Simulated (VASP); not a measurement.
Input of a VASP 6.6.1 run:

POSCAR

```
ZrS
1.0
    0.0000000000      2.6250000000      2.6250000000
    2.6250000000      0.0000000000      2.6250000000
    2.6250000000      2.6250000000      0.0000000000
Zr S
1 1
Direct
    0.0000000000      0.0000000000      0.0000000000
    0.5000000000      0.5000000000      0.5000000000
```

Contents of INCAR.step1:

```
ALGO = Normal ; EDIFF = 1E-5
EDIFFG = -0.005 ; ENCUT = 550
GGA = PE ; GGA_COMPAT = F
IBRION = 2 ; ISIF = 3
ISMEAR = 0 ; LASPH = T
LCHARG = F ; LREAL = F
LWAVE = T ; NELM = 120
NELMIN = 4 ; NSW = 100
PREC = Accurate ; SIGMA = 0.3
```

File INCAR.step2:

```
ALGO = Normal ; EDIFF = 1E-7
EDIFFG = -0.01 ; ENCUT = 550
GGA_COMPAT = F ; IBRION = 2
ISIF = 8 ; ISMEAR = 0
ISTART = 1 ; LASPH = T
LCHARG = F ; LMIXTAU = T
LREAL = F ; LWAVE = F
METAGGA = R2SCAN ; NELM = 120
NELMIN = 4 ; NSW = 80
PREC = Accurate ; SIGMA = 0.3
```

Contents of KPOINTS:

```
k-points
0
Gamma
  4 4 4
```

Potentials or basis: VASP PAW PBE potentials, release 64 (Zr_sv, S).

The run is started by

```console
$ cat potpaw_PBE.64/Zr_sv/POTCAR potpaw_PBE.64/S/POTCAR > POTCAR
$ cp INCAR.step1 INCAR
$ mpirun -np 1 vasp_std > vasp.out
$ cp INCAR.step2 INCAR
$ mpirun -np 1 vasp_std > vasp.out
```

Task: Estimate the relaxed cell.

Result: a = 3.693 Å, b = 3.693 Å, c = 3.693 Å, α = 60.00°, β = 60.00°, γ = 60.00°.

Task: What does it give for the space group after relaxing (to 0.1 Å)?

Result: Fm-3m (No. 225).

Task: Estimate the relaxed volume.

Result: 17.81 Å³/atom.

Step by step:
```tsv
step	energy change (eV)	largest force (eV/Å)	pressure (GPa)	volume (Å³)
1	0.0000	0.0000	-2.08	36.18
2	0.0018	0.0000	2.71	34.96
3	-0.0037	0.0000	-0.06	35.62
```

Caveat: the k points lie up to 0.52 Å⁻¹ apart in the final cell; the highest band isn't always empty, so the run may have too few bands; the PAW data sets were made with another functional, which shifts forces and pressure a little.

Time and hardware: the r2SCAN cell relaxation behind this (2 atoms in its input) took 62 s of wall time on one MPI rank of Intel Xeon Platinum 8488C (Sapphire Rapids). The host was shared, so the time is rough.

Checking the settings:

There is a warning in the output of the VASP run above:

```
Your highest band is occupied at some k-points! Unless you are
performing a calculation for an insulator or semiconductor, without
unoccupied bands, you have included TOO FEW BANDS!! Please increase
the parameter NBANDS in file INCAR to ensure that the highest band
is unoccupied at all k-points. It is always recommended to include
a few unoccupied bands to accelerate the convergence of
molecular-dynamics runs (even for insulators or semiconductors),
since the presence of unoccupied bands improves wavefunction
prediction and helps to suppress 'band-crossings'.
```

With 13 bands the highest one wasn't always empty. A run without an empty band can't tell whether further states should be occupied, and if they should, its results are off.

So the calculation was run again with this line in the INCAR, all else as before:

```
NBANDS = 19
```

The warning no longer appears.

|  | first run | second run |
| --- | --- | --- |
| relaxed volume per atom (Å³) | 17.81 | 17.81 |
| relaxed length of the first cell vector (Å) | 3.693 | 3.693 |

Here the values hardly move, which could only be known by checking.

Both runs used VASP 6.6.1, the later one in a build with local bug fixes. The second took 86 s on one core of an Intel Xeon 6975P-C, on a shared host.
